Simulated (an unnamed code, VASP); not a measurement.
**GaN in two plane-wave programs**

Wanted: the spread between two codes on one cell, functional and k mesh. The cell is taken from a series of runs on this material, whose earlier steps may have relaxed, scaled, displaced or heated it; both programs get it as it stands.

Program: the unnamed code. Level of theory: plane waves, with VASP 6.6.1 beside it; G0W0 gap at HSE06 form with 10 % exact exchange, screening 0.2078 1/A. Results are calculated unless marked as measured.

### 1. Set-up

It takes space group F-43m (No. 216, cubic). Conventional cell: a = 4.507 Å, b = 4.507 Å, c = 4.507 Å, α = 90.00°, β = 90.00°, γ = 90.00°. Nearest to Ga lie 4 N at 1.95 Å. N has 4 Ga at 1.95 Å nearest. Farther neighbours and most contacts between anions are not listed.

### 2. The unnamed code: G0W0 gap, HSE06 form with 10 % exact exchange, screening 0.2078 1/A

The unnamed code runs on its PAW soft_1 files.

Quasiparticle shifts depend on high empty states and on the cores, so they are the hardest test of two PAW sets.

File input.yaml:

```yaml
crystal:
  lattice:
    - [0.0, 2.2535006075, 2.2535006075]
    - [2.2535006075, 0.0, 2.2535006075]
    - [2.2535006075, 2.2535006075, 0.0]
  atoms:
    - { symbol: Ga, position: [0.0, 0.0, 0.0] }
    - { symbol: "N", position: [0.75, 0.75, 0.75] }
kpoints:
  mp_grid: { grid: [8, 8, 8] }
hamiltonian:
  xc:
    exchange: pbe
    correlation: pbe
    exx: { coeff: 0.1, omega: 0.2078 }
  pseudopotentials: { kind: paw, paw: { folder: soft_1 } }
scf:
  occupations: { method: fixed }
gw:
  n_empty_bands: 95
  ecut_chi: 150.0
  qp_bands: [v2, c2]
  qp_kpoints: band_edges
  screening: { model: contour_deformation }
```

On the command line:

```
> dft run input.yaml --threads 4 --pin off --max-ram 138240MiB --backend cuda --events-out ev --progress --plain --runs-dir out --devices 1 --max-vram 26GiB
```

Numbers of over 12 decimals in the logs are rounded to 6 here.

Output:

```text
GPUs: using 1 of 1 available (devices: 1).
Engine: dft, x86_64-unknown-linux-gnu
Pseudopotentials: kind: paw
Pseudopotential: Ga, paw, valence charge 13, recommended cutoff 420 eV (normal), soft_1/Ga.paw
Pseudopotential: N, paw, valence charge 5, recommended cutoff 420 eV (normal), soft_1/N.paw
Functional definition: unnamed
  parameter a_1 = 0.1
  parameter omega_1 = 0.2078/angstrom
  exchange = pbe_x + (-a_1)*pbe_x_sr(omega_1) + a_1*exact_x_sr(omega_1)
  correlation = pbe_c
davidson cushion auto → on  (no smearing: the cushion is to keep the highest requested band from converging to the state above it; pin scf.eigensolver.cushion to override)
device memory: the entry about to start is reckoned to put 0.4 GiB on a device that reports 61.8 GiB free (of which the cap on the GPU budget leaves the run 26.0 GiB)
GPU FFT provider: cuFFT
GPU libraries: cuBLAS 13.8.2, cuFFT 12.4.0, cuSOLVER 12.3.4
Crystal: 2 atoms, lattice volume = 22.888 Å³
Basis set: ecut = 420 eV, 459 PW (Γ)
Bands: 13, of which v1, the nominal top of the filled ones, is band 9 counted from 1 (8 counted from 0)
Symmetry: 24 space group operations
Space group: F-43m (ITA 216), of the structure as read, at distance tolerance 2.8e-5 Å
k-points: 29 of 512 (time reversal used)
Non-local potential: Ga, projectors of the file, l = 0: 2, l = 1: 2, l = 2: 3, l = 3: 1
Non-local potential: N, projectors of the file, l = 0: 2, l = 1: 2, l = 2: 1
PAW form: soft (Blöchl's): semilocal exchange-correlation on the pseudo side does not see the compensation charge
PAW frozen core: Ga, regenerated for the run's functional, and the local potential with it (the file was generated under x = pbe(κ = 0.804, μ = 0.219515), c = pbe(β = 0.066725))
PAW frozen core: N, regenerated for the run's functional, and the local potential with it (the file was generated under x = pbe(κ = 0.804, μ = 0.219515), c = pbe(β = 0.066725))
PAW one-centre angular grid: Ga, 590 points (default); XC on 64 Gauss nodes
PAW one-centre angular grid: N, 110 points (default); XC on 64 Gauss nodes
Initial density: superposition of atomic densities (chi_scale 0.1, normalization cell, long waves kept (reshape's long-wave potential 0.00 eV rms))
Initial wavefunctions: pseudopotential atomic-orbital guess
GPU buffer pool allocated for 13824 grid points (all kernels)
GPU transforms: local potential and band sums: pruned to the plane-wave sphere, on 24×24×24
Functional: x = pbe(κ = 0.804, μ = 0.219515), c = pbe(β = 0.066725), warm-up for x = pbe(κ = 0.804, μ = 0.219515) + 0.1 (exact − pbe) at short range (hse, ω = 0.2078 Å⁻¹), c = pbe(β = 0.066725)
SCF iter   1: F=—  HF=-4168.564888 eV  |F-HF|=—  |Δ(HF+E_count)|=         —  Δρ=1.12e-1  dr2=2.53e0  ethr=1.00e-1  ⟨swp⟩=4.7  Hψ=1179  notcnv=0
preconditioner: auto → none  [insulator: Δε(μ)=2.562 eV  Ē_g=19.113 eV  n_scr=8 (ndim 8)  ℏωp=32.9 eV  f_vac=0.000]
SCF iter   2: F=—  HF=-4168.032528 eV  |F-HF|=—  |Δ(HF+E_count)|=   5.32e-1  Δρ=6.19e-2  dr2=5.38e-1  ethr=1.40e-2  ⟨swp⟩=3.0  Hψ=1023  notcnv=0
iter 3 solved again at ethr=2.56e-4 eV; its pass at ethr=2.99e-3 eV (dr2=4.60e-2 eV) is discarded
SCF iter   3: F=—  HF=-4167.908635 eV  |F-HF|=—  |Δ(HF+E_count)|=   1.24e-1  Δρ=2.07e-2  dr2=4.65e-2  ethr=2.56e-4  ⟨swp⟩=2.5  Hψ=1826  notcnv=0
SCF iter   4: F=—  HF=-4167.906394 eV  |F-HF|=—  |Δ(HF+E_count)|=   2.24e-3  Δρ=6.73e-3  dr2=4.72e-3  ethr=2.56e-4  ⟨swp⟩=2.1  Hψ=873  notcnv=0
SCF iter   5: F=-4167.904215 eV  HF=-4167.904234 eV  |F-HF|=1.96e-5  |Δ(HF+E_count)|=   2.16e-3  Δρ=9.54e-4  dr2=8.83e-5  ethr=2.62e-5  ⟨swp⟩=3.0  Hψ=1091  notcnv=0
SCF 1 stopped early in 5 iterations: F = -4167.904215 eV  dr2 = 8.83e-5
  greatest PAW one-centre occupation: 0.995 electrons in one spin orbital (limit 2), on the Ga atom at site 0 (counted from 0), in its partial waves of l = 2
device memory: the entry about to start is reckoned to put 1.1 GiB on a device that reports 61.0 GiB free (of which the cap on the GPU budget leaves the run 26.0 GiB)
GPU FFT provider: cuFFT
GPU libraries: cuBLAS 13.8.2, cuFFT 12.4.0, cuSOLVER 12.3.4
Initial density: handed on by an earlier stage of this run
Initial wavefunctions: those handed on with the density
GPU buffer pool allocated for 13824 grid points (all kernels)
GPU transforms: local potential and band sums: pruned to the plane-wave sphere, on 24×24×24
Functional: x = pbe(κ = 0.804, μ = 0.219515) + 0.1 (exact − pbe) at short range (hse, ω = 0.2078 Å⁻¹), c = pbe(β = 0.066725)
[...]
device memory: the entry about to start is reckoned to put 0.6 GiB on a device that reports 56.4 GiB free (of which the cap on the GPU budget leaves the run 26.0 GiB)
NSCF: frozen V_eff on 29 k-points
Exchange-term sweep: 0 of 29 (spin, k) points
Exchange-term sweep: 2 of 29 (spin, k) points
Exchange-term sweep: 3 of 29 (spin, k) points
Exchange-term sweep: 5 of 29 (spin, k) points
Exchange-term sweep: 6 of 29 (spin, k) points
Exchange-term sweep: 8 of 29 (spin, k) points
Exchange-term sweep: 9 of 29 (spin, k) points
Exchange-term sweep: 11 of 29 (spin, k) points
Exchange-term sweep: 12 of 29 (spin, k) points
Exchange-term sweep: 14 of 29 (spin, k) points
Exchange-term sweep: 15 of 29 (spin, k) points
Exchange-term sweep: 16 of 29 (spin, k) points
Exchange-term sweep: 18 of 29 (spin, k) points
Exchange-term sweep: 19 of 29 (spin, k) points
Exchange-term sweep: 21 of 29 (spin, k) points
Exchange-term sweep: 22 of 29 (spin, k) points
Exchange-term sweep: 24 of 29 (spin, k) points
Exchange-term sweep: 25 of 29 (spin, k) points
Exchange-term sweep: 27 of 29 (spin, k) points
Exchange-term sweep: 28 of 29 (spin, k) points
Exchange-term sweep: 29 of 29 (spin, k) points
G₀W₀ screening: q 1/29
[... further progress lines ...]
hybrid SCF converged: 2 outer / 7 inner (+5 warm-up), last move |dexx| = 3.97e-9 eV, tail = 1.03e-8 eV
Stability not checked: this state was not tested for a lower state beside it, because the functional holds exact exchange (a hybrid, or Hartree-Fock), whose exchange loop this test does not read (fock_operator; see scf.lower_state_search)
Free energy (F): -4168.076434 eV
Frozen-core exchange: fock
Harris-Foulkes:  -4168.076434 eV  (|F-HF|=7.06e-10)
Internal energy: -4168.076434 eV  (E = F + TS)
E sigma→0 (E₀):  -4168.076434 eV
Fermi energy:    9.313537 eV
--- Per-component energies (eV) ---
  E_band       = -22.127317
  E_kinetic    = 240.503514
  E_local      = -1415.545685  (includes V_loc(G=0)·N_el)
  E_nonlocal   = -54.763563
  E_hartree    = 897.080389
  E_xc         = -112.747497
  E_vxc        = -120.373990  (∫ρ·V_xc dr)
  E_exx        = -24.716924  (= α·E_x^exact, valence–valence)
  E_paw        = -2110.495987  (= ΣΔE_a)
  E_vpaw       = -416.676162  (= ΣTr[D̂ρ^β])
  E_aug_tail   = 0.000810  (compensation charges beyond the density's cutoff)
  E_ewald      = -1587.434954
  E_core_change = 0.043463  (= ΣΔE_core)
  E_smearing   = -0.000000  (= −TS)
  E_closure    = -0.000000  (closes the sum)
  Σ components = -4168.076434   (vs F -4168.076434, Δ=9.09e-13)
--- Band table (eV; the first three rows and the last of 29) ---
  k-point 0: bands = [... 5 lower, -4.7323, 9.3135, 9.3135, 9.3135, 11.5096, 20.2673]
  k-point 1: bands = [... 5 lower, -4.7339, 7.7726, 9.1468, 9.1468, 12.6616, 19.5543]
  k-point 2: bands = [... 5 lower, -4.6088, 5.3439, 8.7768, 8.7768, 13.9143, 18.7384]
  k-point 28: bands = [... 5 lower, -2.5489, 3.4776, 5.4887, 5.5877, 16.0452, 18.4566]
  guard bands above this table: 2 of the run's 13 bands. The solve was not asked for them (output.publish_guard_bands: true or output.eigenvalues: true publishes all)
--- G₀W₀: contour deformation, 6 samples at zero and on the imaginary axis and 4 off it, 512 q-points, 95 empty bands' worth ---
  eigenvalues of the whole cell's RPA ε∞ on this k-mesh (on a slab, of 1 + 4πα/V) = 5.2416, 5.2416, 5.2416; static W/v taken at q = 0 is 0.190783
  bands read: the sum over 104 bands ends inside a degenerate multiplet in 3 slots, whose members it reads at an even weight; the widest, k=0: bands 103 to 105 (counted from 1) at 2/3 each
  gw.qp_kpoints: band_edges: 14 of 29 stored k-points solved, in 1 pass; an edge of the gap read off the rows below is read off those points alone
    valence top: of the k-points left out ik 10 came nearest to being solved in a further pass, in band 9 (counted from 1, as in the quasiparticle table): it holds the edge there only if its correction is more favourable than any solved in that band by at least 0.586 eV; those differ by 0.230 eV
    conduction bottom: of the k-points left out ik 18 came nearest to being solved in a further pass, in band 10 (counted from 1, as in the quasiparticle table): it holds the edge there only if its correction is more favourable than any solved in that band by at least 2.068 eV; those differ by 0.514 eV
    ik  band        ε_KS         Σx   Σc(E_QP)       V_xc       Z   E_QP_lin       E_QP  E_QP is
     0     8      9.3135   -23.7344     2.8455   -20.4513  0.7831     8.8740     8.8759  root
     0     9      9.3135   -23.7344     2.8455   -20.4513  0.7831     8.8740     8.8759  root
     0    10     11.5096   -11.3397    -3.6134   -15.4050  0.8174    11.9630    11.9615  root
     0    11     20.2673    -7.7823    -5.1906   -13.5093  0.8107    20.8075    20.8037  root
     1     8      9.1468   -23.5693     2.8865   -20.2288  0.7827     8.6906     8.6927  root
     1     9      9.1468   -23.5693     2.8865   -20.2288  0.7827     8.6906     8.6927  root
     1    10     12.6616   -11.8833    -3.6369   -16.0200  0.8092    13.1633    13.1614  root
     1    11     19.5543    -7.9898    -5.1708   -13.7061  0.8081    20.1036    20.0998  root
     2     8      8.7768   -23.2143     2.9717   -19.7580  0.7814     8.2896     8.2921  root
     2     9      8.7768   -23.2143     2.9717   -19.7580  0.7814     8.2896     8.2921  root
     2    10     13.9143   -10.7214    -4.2249   -15.5011  0.8093    14.4719    14.4690  root
     2    11     18.7384    -8.5775    -5.2378   -14.3899  0.7942    19.3179    19.3130  root
     3     8      8.4441   -22.8932     3.0401   -19.3462  0.7802     7.9345     7.9373  root
     3     9      8.4441   -22.8932     3.0401   -19.3462  0.7802     7.9345     7.9373  root
     3    10     14.4340   -10.0433    -4.4146   -15.0013  0.8179    14.9802    14.9774  root
     3    11     18.6290    -8.8346    -5.4925   -14.8990  0.7723    19.2044    19.2008  root
     4     8      8.3155   -22.7655     3.0650   -19.1860  0.7797     7.7979     7.8010  root
     4     9      8.3155   -22.7655     3.0650   -19.1860  0.7797     7.7979     7.8010  root
     4    10     14.5134    -9.9350    -4.4182   -14.8885  0.8219    15.0513    15.0487  root
     4    11     18.7083    -8.7803    -5.6238   -14.9537  0.7617    19.2622    19.2578  root
     5     8      8.8217   -23.2624     2.9462   -19.8297  0.7820     8.3327     8.3352  root
     5     9      8.8217   -23.2624     2.9462   -19.8297  0.7820     8.3327     8.3352  root
     5    10     13.0326   -12.0499    -3.6626   -16.2318  0.8058    13.5541    13.5520  root
     5    11     19.0452    -7.9646    -5.0499   -13.5492  0.8170    19.5834    19.5799  root
[...]
27     8      6.0211   -20.2480     3.3369   -16.2601  0.7682     5.3631     5.3701  root
    27     9      6.0307   -21.2424     3.5191   -17.0573  0.7663     5.3574     5.3646  root
    27    10     14.3514    -9.0294    -4.0349   -13.3497  0.8219    14.6374    14.6366  root
    27    11     17.4354   -10.2659    -4.9593   -15.9359  0.8061    18.1523    18.1461  root
    28     8      5.4887   -21.5542     3.7403   -17.0954  0.7606     4.7602     4.7703  root
    28     9      5.5877   -19.5633     3.3541   -15.5411  0.7644     4.9111     4.9196  root
    28    10     16.0452    -9.5692    -4.3704   -14.3486  0.8043    16.4561    16.4542  root
    28    11     18.4566   -11.4421    -5.6246   -17.9887  0.7757    19.3931    19.3786  root
```

Wall time 23 s (1 × NVIDIA H100 80GB HBM3 (shared by up to 3 runs) with 4 threads of AMD EPYC 7R13 (Zen 3), shared host); peak memory 1.5 GiB.

### Correction: the share of exact exchange, and the frequency grid

Step 3, named below, is in a later part.

The two programs did not start from the same functional. The comparison was meant to have 10 % exact exchange, as the headings say and as the unnamed code was given, but the INCAR of VASP's run of step 3 has AEXX = 0.25. That is a valid input, so VASP had no reason to object, and the first comparison says nothing about the programs. The ground state, the empty bands and the GW step all have to be run again with the right share.

The frequency grid is coarse too. With NOMEGA = 64 and the range left to VASP, the grid reaches 207 eV, and near 10 eV its points lie 0.45 eV apart. Unless CSHIFT is set, fewer frequencies also mean a wider broadening of the response, and a wide broadening shifts the quasiparticle levels.

The cure is more frequencies, with the end of the grid's dense part (OMEGAMAX) set by hand. CSHIFT is fixed as well, or the broadening would change with every grid. After a fresh ground state and empty bands, the GW step runs with these changes:

```diff
-AEXX = 0.25
+AEXX = 0.1
-HFSCREEN = 0.2
+HFSCREEN = 0.2078
-NOMEGA = 64
+NOMEGA = 384
+MAXMEM = 1400
+OMEGAMAX = 30
+CSHIFT = 0.2
```

MAXMEM only caps each rank's memory. Started by `mpirun -np 13 vasp_std`, it gives these band edges in OUTCAR:

```text
 k-point   1 :       0.0000    0.0000    0.0000
  band No.  KS-energies  QP-energies   sigma(KS)   V_xc(KS)     V^pw_x(r,r')   Z            occupation Imag(sigma)
    ...
      9       4.7743       4.4059     -18.4853     -18.0138     -21.2754       0.7812       2.0000       0.0100
     10       6.9794       7.5035     -12.4486     -13.0922      -9.0004       0.8145       0.0000      -0.0412
```

All runs of the test:

| run | NOMEGA | OMEGAMAX (eV) | CSHIFT (eV) | spacing near 10 eV (eV) | gap (eV) |
| --- | --- | --- | --- | --- | --- |
| first run | 64 | default | default | 0.45 | 3.461 |
| with AEXX mended | 64 | default | default | 0.43 | 3.106 |
| test | 192 | 30 | 0.4 | 0.30 | 3.107 |
| test | 192 | 30 | 0.2 | 0.30 | 3.097 |
| rerun | 384 | 30 | 0.2 | 0.15 | 3.098 |

Doubling the grid from 192 to 384 points moves the gap by 1 meV. Halving the broadening from 0.4 to 0.2 eV moves it by 10 meV. The rerun is thus converged in the frequency integration to about 0.02 eV. The first run was on 8 MPI ranks of Intel Xeon Platinum 8375C at 2.90GHz (Ice Lake), shared host. The new runs used another build of VASP 6.6.1, on 13 MPI ranks of AMD EPYC (Zen 3) in a virtual machine, shared host.

The quasiparticle gap on this mesh is 3.10 eV, not 3.46 eV: the first set-up put it 0.36 eV (12 %) too high. The reruns keep the bands, response cutoff and k mesh of the first, so they say nothing about convergence in those.

(Continued in part 2 of 2.)

[Lines on the potential files, build, host, timing and source positions are cut from VASP's logs without a mark.]

[Logs are printed without paths, hosts, clocks, repeated set-up lines and the standing remarks that a program may print on its own settings, such as how far it seeks lower states.]

[Hosts, paths, dates, database ids (printed as entryN), source tags and the programs' standing remarks are cut or masked in the printed files.]
